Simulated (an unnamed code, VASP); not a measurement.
# Cross-check of AlAs between VASP and the unnamed code, part 2 of 3

Wanted: the spread between two codes on one cell, functional and k mesh. The cell is taken from a series of runs on this material, whose earlier steps may have relaxed, scaled, displaced or heated it; both programs get it as it stands.

VASP 6.6.1 and the unnamed code.

So far: Set-up; VASP: zone-centre phonons, PBE, pair 1.

## Step 3: unnamed code: zone-centre phonons, PBE, pair 1

Level of this step: the unnamed code beside VASP: Kohn-Sham DFT, plane waves, PBE (unnamed code).

The unnamed code runs on its default PAW (the set named soft_2) files.

The same cell, functional and mesh now go to the unnamed code, which takes its cutoff from its data sets.

File input.yaml:

```yaml
crystal:
  lattice:
    - [0.0, 2.8304, 2.8304]
    - [2.8304, 0.0, 2.8304]
    - [2.8304, 2.8304, 0.0]
  atoms:
    - { symbol: Al, position: [0.0, 0.0, 0.0] }
    - { symbol: As, position: [0.75, 0.75, 0.75] }
kpoints:
  mp_grid: { grid: [8, 8, 8] }
hamiltonian:
  xc: pbe
scf:
  occupations: { method: fixed }
output:
  eigenvalues: true
phonons:
  method: dfpt
  qmesh: [2, 2, 2]
  temperatures: { t_max: 1000, t_step: 50 }
  qpath:
    path:
      - [[0.0, 0.0, 0.0], [-0.5, -0.5, 0.0], [-0.375, -0.375, 0.25]]
      - [[-0.375, 0.0, 0.375], [0.0, 0.0, 0.0], [0.0, 0.0, 0.5], [-0.5, -0.25, 0.25], [-0.5, -0.5, 0.0]]
    npoints: 10
```

Started as:

```
$ dft run input.yaml --threads 8 --pin off --max-ram 16384MiB --backend cpu --events-out ev --progress --plain --runs-dir out
```

Numbers of over 12 decimals in the logs are rounded to 6 here.

The program printed:

```text
Warning: phonons: the dynamical matrix that this run interpolates holds no multipole term above the dipole-dipole one, and a site of this crystal is no centre of inversion, so its interpolated transverse optical and acoustic branches and sound speeds can stay off near Gamma, and the density of states and the thermodynamics with them. What a run solves at a wave vector of phonons.qpoints, Gamma apart, where the deck admits one, is free of this, and under fd what a larger phonons.supercell samples
Engine: dft, aarch64-unknown-linux-gnu
Pseudopotentials: kind: paw
Pseudopotential: Al, paw, valence charge 3, recommended cutoff 420 eV (normal), Al.paw
Pseudopotential: As, paw, valence charge 15, recommended cutoff 420 eV (normal), As.paw
Functional definition: PBE
  parameter kappa = 0.804
  parameter beta = 0.066725
  exchange = pbe_x(kappa = kappa, mu = beta*pi^2/3)
  correlation = pbe_c(beta = beta)
Crystal: 2 atoms, lattice volume = 45.350 Å³
Basis set: ecut = 420 eV, 893 PW (Γ), exchange–correlation on 54×54×54 points (8 copies of the dense FFT grid, shifted against one another)
Bands: 13, of which v1, the nominal top of the filled ones, is band 9 counted from 1 (8 counted from 0)
Symmetry: 24 space group operations
k-points: 29 of 512 (time reversal used)
Non-local potential: Al, projectors of the file, l = 0: 2, l = 1: 2, l = 2: 1
Non-local potential: As, projectors of the file, l = 0: 2, l = 1: 2, l = 2: 3, l = 3: 1
PAW form: soft (Blöchl's): semilocal exchange-correlation on the pseudo side does not see the compensation charge
PAW one-centre angular grid: Al, 110 points (default); XC on 64 Gauss nodes
PAW one-centre angular grid: As, 590 points (default); XC on 64 Gauss nodes
Initial density: superposition of atomic densities (neutral atoms: chi_scale 0, normalization atom), corrected by the library's trained network
Initial wavefunctions: pseudopotential atomic-orbital guess
Functional: x = pbe(κ = 0.804, μ = 0.219515), c = pbe(β = 0.066725)
SCF iter   1: F=—  HF=-5394.602359 eV  |F-HF|=—  |Δ(HF+E_count)|=         —  Δρ=1.65e-3  dr2=2.27e-3  ethr=1.77e-3  ⟨swp⟩=4.8  Hψ=1945  notcnv=0  defer=51
preconditioner: auto → none  [insulator: Δε(μ)=1.420 eV  Ē_g=9.908 eV  n_scr=14 (ndim 8)  ℏωp=15.6 eV  f_vac=0.006  ε∞_Penn≈3.5]
SCF iter   2: F=—  HF=-5394.601533 eV  |F-HF|=—  |Δ(HF+E_count)|=   8.27e-4  Δρ=4.98e-4  dr2=1.08e-4  ethr=1.26e-5  ⟨swp⟩=2.1  Hψ=727  notcnv=0  defer=52
SCF iter   3: F=—  HF=-5394.601574 eV  |F-HF|=—  |Δ(HF+E_count)|=   4.10e-5  Δρ=2.03e-4  dr2=1.31e-5  ethr=5.98e-7  ⟨swp⟩=2.0  Hψ=457  notcnv=0  defer=25
SCF iter   4: F=—  HF=-5394.601586 eV  |F-HF|=—  |Δ(HF+E_count)|=   1.18e-5  Δρ=2.32e-5  dr2=1.25e-7  ethr=7.25e-8  ⟨swp⟩=2.0  Hψ=490  notcnv=0
SCF iter   5: F=—  HF=-5394.601586 eV  |F-HF|=—  |Δ(HF+E_count)|=   5.75e-9  Δρ=1.64e-6  dr2=8.72e-10  ethr=6.92e-10  ⟨swp⟩=2.0  Hψ=493  notcnv=0
SCF iter   6: F=—  HF=-5394.601586 eV  |F-HF|=—  |Δ(HF+E_count)|=   1.85e-9  Δρ=2.55e-7  dr2=3.07e-11  ethr=4.85e-12  ⟨swp⟩=2.8  Hψ=608  notcnv=0
SCF iter   7: F=—  HF=-5394.601586 eV  |F-HF|=—  |Δ(HF+E_count)|=  3.64e-12  Δρ=8.36e-8  dr2=3.44e-12  ethr=1.00e-12  ⟨swp⟩=6.6  Hψ=2017  notcnv=0
SCF iter   8: F=-5394.601586 eV  HF=-5394.601586 eV  |F-HF|=0.00e0  |Δ(HF+E_count)|=  7.28e-12  Δρ=1.99e-8  dr2=1.69e-13  ethr=1.00e-12  ⟨swp⟩=5.0  Hψ=1381  notcnv=0
SCF 1 converged in 8 iterations: F = -5394.601586 eV  dr2 = 1.69e-13
  greatest PAW one-centre occupation: 0.999 electrons in one spin orbital (limit 2), on the As atom at site 1 (counted from 0), in its partial waves of l = 2
k-points: 95 of 512 (irreducible under 4 space group operations, time reversal used)
Initial density: read from a saved state, or passed on in memory by an earlier SCF of this step, an earlier step, the calling program or the single point that the run made first
iter 1 solved again at ethr=5.29e-8 eV; its pass at ethr=3.10e-3 eV (dr2=9.52e-6 eV) is discarded
SCF iter   1: F=—  HF=-5394.601586 eV  |F-HF|=—  |Δ(HF+E_count)|=         —  Δρ=4.58e-7  dr2=8.82e-11  ethr=5.29e-8  ⟨swp⟩=2.3  Hψ=9430  notcnv=0  defer=177
eigensolver tolerance schedule: the retry pair's looser diagonalisation over-reported the residual by 107957.75 of it (diagonalisation noise at an unbounded share of the residual, at the tolerance the schedule requests for it); recorded, not acted on — ethr = c·dr2/N_el stays at c = 1.0e-1
preconditioner: auto → none  [insulator: Δε(μ)=1.445 eV  Ē_g=9.920 eV  n_scr=14 (ndim 8)  ℏωp=15.6 eV  f_vac=0.005  ε∞_Penn≈3.5]
SCF iter   2: F=—  HF=-5394.601586 eV  |F-HF|=—  |Δ(HF+E_count)|=   2.37e-7  Δρ=3.45e-7  dr2=6.92e-11  ethr=1.00e-12  ⟨swp⟩=6.0  Hψ=6019  notcnv=0
SCF iter   3: F=-5394.601586 eV  HF=-5394.601586 eV  |F-HF|=1.00e-11  |Δ(HF+E_count)|=  1.91e-11  Δρ=1.93e-7  dr2=1.77e-11  ethr=1.00e-12  ⟨swp⟩=1.0  Hψ=2850  notcnv=0
SCF 2 converged in 3 iterations: F = -5394.601586 eV  dr2 = 1.77e-11
DFPT response loops at Γ: preconditioner auto → none (the input reference at scf.mixing.eps_inf says where Resta's filter doesn't serve); β = 0.50; Broyden in place of MSR1
── the response to a field inside a basis, on 8×8×8 k-points: an SCF that follows is theirs, and a resumed run solves both again ──
Bands: 10, of which v1, the nominal top of the filled ones, is band 9 counted from 1 (8 counted from 0)
k-points: 60 of 512 (irreducible under 6 space group operations, time reversal used)
Initial density: handed on by an earlier stage of this run
Initial wavefunctions: pseudopotential atomic-orbital guess (no wavefunctions were taken with the density)
Eigensolver: Dense (60 Hₖ)
SCF iter   1: F=—  HF=-5394.601016 eV  |F-HF|=—  |Δ(HF+E_count)|=         —  Δρ=9.17e-5  dr2=3.47e-6  ethr=1.00e-1
preconditioner: auto → none  [insulator: Δε(μ)=1.641 eV  Ē_g=7.711 eV  n_scr=14 (ndim 8)  ℏωp=15.6 eV  f_vac=0.005  ε∞_Penn≈5.1]
SCF iter   2: F=—  HF=-5394.601016 eV  |F-HF|=—  |Δ(HF+E_count)|=   1.94e-7  Δρ=4.54e-5  dr2=5.35e-7  ethr=1.93e-8
SCF iter   3: F=-5394.601016 eV  HF=-5394.601016 eV  |F-HF|=5.76e-8  |Δ(HF+E_count)|=   3.02e-7  Δρ=1.75e-5  dr2=8.79e-8  ethr=2.97e-9
SCF 1 converged in 3 iterations: F = -5394.601016 eV  dr2 = 8.79e-8
DFPT response loops at Γ: mixed as the last ones told, above
NSCF: frozen V_eff on 29 k-points
NSCF: frozen V_eff on 59 k-points
DFPT response loops at q = (0, 0, 0) (fractional): mixed as the last ones told, above
NSCF: frozen V_eff on 300 k-points
DFPT response loops at q = (0, 0, -0.5) (fractional): preconditioner auto → Resta (q_TF=auto, 2.339 Å⁻¹)  ε∞=6.4 (no band partly filled); β = 1.00, the filter's whole step (`scf.mixing.beta` (0.50) is not read by the response loops at its default; to damp them type it under 1.00, their step now; it binds the ground state too); Broyden in place of MSR1
NSCF: frozen V_eff on 190 k-points
DFPT response loops at q = (0, -0.5, -0.5) (fractional): mixed as the last ones told, above
SCF converged after 8 iterations
Free energy (F): -5394.601586 eV
Harris-Foulkes:  -5394.601586 eV  (|F-HF|=0.00e0)
Internal energy: -5394.601586 eV  (E = F + TS)
E sigma→0 (E₀):  -5394.601586 eV
Fermi energy:    6.367075 eV
--- Per-component energies (eV) ---
  E_band       = -266.311852
  E_kinetic    = 126.813927
  E_local      = -2113.596803  (includes V_loc(G=0)·N_el)
  E_nonlocal   = -659.939315
  E_hartree    = 1130.642560
  E_xc         = -119.114240
  E_vxc        = -108.460294  (∫ρ·V_xc dr)
  E_paw        = -2303.071662  (= ΣΔE_a)
  E_vpaw       = 227.585530  (= ΣTr[D̂ρ^β])
  E_aug_tail   = 0.000006  (compensation charges beyond the density's cutoff)
  E_ewald      = -1456.336059
  E_smearing   = -0.000000  (= −TS)
  E_closure    = -0.000000  (closes the sum)
  Σ components = -5394.601586   (vs F -5394.601586, Δ=0.00e0)
--- Band table (eV; the first three rows and the last of 29) ---
  k-point 0: bands = [... 5 lower, -5.4965, 6.3671, 6.3671, 6.3671, 8.4211, 10.6706, 10.6706, 10.6706]
  k-point 1: bands = [... 5 lower, -5.3438, 4.9437, 6.2069, 6.2069, 9.1675, 10.9518, 10.9518, 11.0734]
  k-point 2: bands = [... 5 lower, -4.9203, 2.9885, 5.8906, 5.8906, 8.9908, 11.2919, 11.2919, 12.8236]
  k-point 28: bands = [... 5 lower, -3.5011, 1.2909, 3.1983, 3.5536, 10.6960, 12.0178, 12.0829, 12.4338]
--- Phonons (Γ-DFPT): 2 representative perturbations + reference (Σ response iterations 6) ---
  ASR residual: 3.944e-5 → 0.000e0 eV/Å²; symmetrization residual: 2.069e-6 eV/Å²
  ASR residual per site (eV/Å²): 3.94e-5 1.23e-5
  Γ frequencies (cm⁻¹): 0.00 0.00 0.00 359.89 359.89 359.89
  Unit cell's response to a homogeneous field: 3 representative field directions (Σ response iterations 15)
  ε∞ (high-frequency dielectric tensor):
        9.283273     0.000000     0.000000
        0.000000     9.283273     0.000000
        0.000000     0.000000     9.283273
  ε⁰ (static dielectric tensor): not given — the deck does not say what the cell's rigid motions are, and on a molecule in a box or a wire the rigid rotations would enter the sum over the modes at Γ. For a crystal or a slab, whose only rigid motions are the translations, set phonons.rigid_motions: translations.
  Born effective charges Z* (e; rows j = field, columns β = displacement):
    site 0:
         2.13617    0.00000   -0.00000
         0.00000    2.13617    0.00000
        -0.00000    0.00000    2.13617
    site 1:
        -2.13617   -0.00000    0.00000
        -0.00000   -2.13617   -0.00000
         0.00000   -0.00000   -2.13617
  Z* charge neutrality: 3.323e-4 e pre-enforcement
  solved inside a basis spanned on the 8×8×8 k-mesh, on 8×8×8 k-points, its susceptibility summed on 12×12×12: ε∞ is read to err by 2.9e-2, Z* by 1.6e-2 e; Z* is corrected for what the basis lacks
  optical modes at Γ without the LO–TO term, one row a degenerate level:
      ω (cm⁻¹)  modes    IR ((D/Å)²/amu)
        359.89      3            15.9210
  optical modes at Γ + LO–TO along q̂ = [1.0000, 0.0000, 0.0000]:
      ω (cm⁻¹)  modes    IR ((D/Å)²/amu)
        359.89      2            10.6140
        395.49      1             5.3070
  optical modes at Γ + LO–TO along q̂ = [0.0000, 1.0000, 0.0000]:
      ω (cm⁻¹)  modes    IR ((D/Å)²/amu)
        359.89      2            10.6140
        395.49      1             5.3070
  optical modes at Γ + LO–TO along q̂ = [0.0000, 0.0000, 1.0000]:
      ω (cm⁻¹)  modes    IR ((D/Å)²/amu)
        359.89      2            10.6140
        395.49      1             5.3070
--- Phonons (arbitrary-q DFPT): 3 irreducible q on the 2×2×2 mesh ---
  q = [0.0000, 0.0000, 0.0000] (star 1, of the zone-centre solve; hermiticity 4.38e-7, symmetrization 3.34e-12): -0.00 -0.00 -0.00 359.89 359.89 359.89
  q = [0.0000, 0.0000, -0.5000] (star 4, 2 solved perturbations on 150 of 512 k-point pairs; hermiticity 4.96e-7, symmetrization 1.11e-12): 69.47 69.47 210.54 349.80 349.80 368.31
  q = [0.0000, -0.5000, -0.5000] (star 3, 4 solved perturbations in 308 linear systems a pass and spin channel, the states on 95 of 512 k-point pairs; hermiticity 4.76e-7, symmetrization 7.23e-13): 92.33 92.33 215.01 334.07 334.07 388.94
  sum rule: each row above includes the acoustic sum rule's correction from the zone centre's row sums; it moved no ω² by more than (0.63 cm⁻¹)²
  mesh force constants: q→R imaginary residual 4.84e-17; ASR residual 3.944e-5 → 0.000e0 eV/Å²; symmetrization residual 2.887e-15 eV/Å²
  interpolated dispersion: 63 rows × 6 modes
  density of states and harmonic sums: on the 20×20×20 q-mesh, interpolated from the force constants of a 2×2×2 supercell (with the dipole–dipole term)
  largest difference from the sums on the solved wave vectors: F 6.00e-2 eV, S 9.24e-5 and C_V 3.22e-5 eV/K
  zero-point energy: 0.088659 eV/cell   skipped modes (ω ≤ 0): 3   left out of the sums: 6.25e-5 of the cell's modes: C_V's classical limit lies that fraction below 3 k_B per atom; for a crystal, a wire or a layer, F and S can be off by more, and a phonons.interpolated_qmesh denser along its periods is the remedy for the sampling
```

Elapsed: 12 s, on 8 threads of Arm Neoverse V2, shared host; peak memory 0.61 GiB.

In the SCF lines HF is the Harris–Foulkes energy and dr2 the Hartree energy of the density residual, in eV; the loop may stop once dr2 is under the threshold and the program's other checks hold. Hψ counts applications of the Hamiltonian.

## Step 4: Differences

Known differences besides the potentials themselves: fixed occupations in the unnamed code, narrow Gaussian smearing in VASP; VASP's run holds the zone centre alone; VASP's response is taken on the typed mesh, the unnamed code refines its own for the field response alone; the data sets hold 18 valence electrons in the unnamed code (on its default PAW (the set named soft_2) files) and 8 in VASP; the cutoff is 420 eV in the unnamed code and 500 eV in VASP. Total energies have different zeros and are not compared.

Compared:

```csv
quantity,unnamed code,VASP,difference
ε∞ xx,9.28,9.78,-5.05 %
ε∞ yy,9.28,9.78,-5.05 %
ε∞ zz,9.28,9.78,-5.05 %
Born charge of Al1 (mean of the diagonal) (e),2.14,2.15,-0.01
Born charge of As2 (mean of the diagonal) (e),-2.14,-2.15,+0.01
optical mode 1 to 3 (cm⁻¹),359.9,361.3,-0.38 %
```

Modes are paired by rising frequency, not by their patterns, so a pair may set unlike modes beside each other; they are those without the splitting of longitudinal modes.

## Step 5: What the set-up changes

Further runs change the set-up of one program: the unnamed code's method, potentials or start, or VASP's data sets, cutoff or form of LDA. The table gives the unnamed code less VASP for each quantity, since a change that brings one quantity closer may part another.

```csv
run,ε∞ xx (%),ε∞ yy (%),ε∞ zz (%),optical mode 1 to 3 (%),Born charge of Al1 (mean of the diagonal) (e),Born charge of As2 (mean of the diagonal) (e)
as above,-5.0,-5.0,-5.0,-0.38,-0.010,0.010
VASP with the data sets Al and As_d and a cutoff of 600 eV,-4.8,-4.8,-4.8,0.16,-0.020,0.020
```

## Rerun: too coarse a k mesh for the dielectric tensor

The run discussed here is shown in an earlier part, not in this one.

The dielectric tensor of VASP's phonon run of AlAs at PBE with ENCUT = 500 and 22.67 Å³ of cell an atom comes from a 8×8×8 mesh. It converges far more slowly with the k mesh than the energy does, because the transitions with the least energy weigh most and often lie in a small part of the zone. VASP doesn't warn of that, so only denser meshes can show it.

The rerun has a denser mesh (without the modes, to save time). Changes to INCAR:

```diff
-IBRION = 8
-KPAR = 2
+KPAR = 8
```

KPOINTS:

```
Automatic mesh
0
Gamma
16 16 16
0 0 0
```

KPAR shares the k points among the ranks. The runs of the test:

| run | k mesh | ε∞ xx | Born charge xx of the first Al (e) | Born charge xx of the first As (e) |
| --- | --- | --- | --- | --- |
| first run | 8×8×8 | 9.777 | 2.146 | -2.146 |
| the same again | 8×8×8 | 9.777 | 2.146 | -2.146 |
| test | 12×12×12 | 9.341 | 2.121 | -2.121 |
| rerun | 16×16×16 | 9.300 | 2.120 | -2.120 |

The last two rows agree within 0.041 in ε∞ and 0.002 e, so these results are converged in this setting to about that. The first run was on 2 MPI ranks of Intel Xeon Platinum 8559C (Emerald Rapids), shared host. The new runs used another build of VASP 6.6.1, on 8 MPI ranks of AMD EPYC (Zen 3) in a virtual machine, shared host.

ε∞ xx goes from 9.777 to 9.300 (-4.9 %). These values supersede the first ones. Other numbers and conclusions above still rest on the first settings, and may be off too.

Beside the unnamed code, whose run is unchanged and keeps its own mesh (differences are the unnamed code less VASP):

| quantity | unnamed code | VASP, first | VASP, rerun | difference, first | difference, rerun |
| --- | --- | --- | --- | --- | --- |
| ε∞ xx | 9.283 | 9.777 | 9.300 | -0.494 | -0.017 |
| mean Born charge of the first Al (e) | 2.136 | 2.146 | 2.120 | -0.010 | +0.017 |
| mean Born charge of the first As (e) | -2.136 | -2.146 | -2.120 | +0.010 | -0.017 |

The rerun lies closer to the unnamed code in some rows, and farther from it in others.

(Part 2 of 3 ends here.)

[Lines on the potential files, build, host, timing and source positions are cut from VASP's logs without a mark.]

[Logs are printed without paths, hosts, clocks, repeated set-up lines and the standing remarks that a program may print on its own settings, such as how far it seeks lower states.]

[Hosts, paths, dates, database ids (printed as entryN), source tags and the programs' standing remarks are cut or masked in the printed files.]

[VASP runs that did not converge can be left out without a line of their own.]
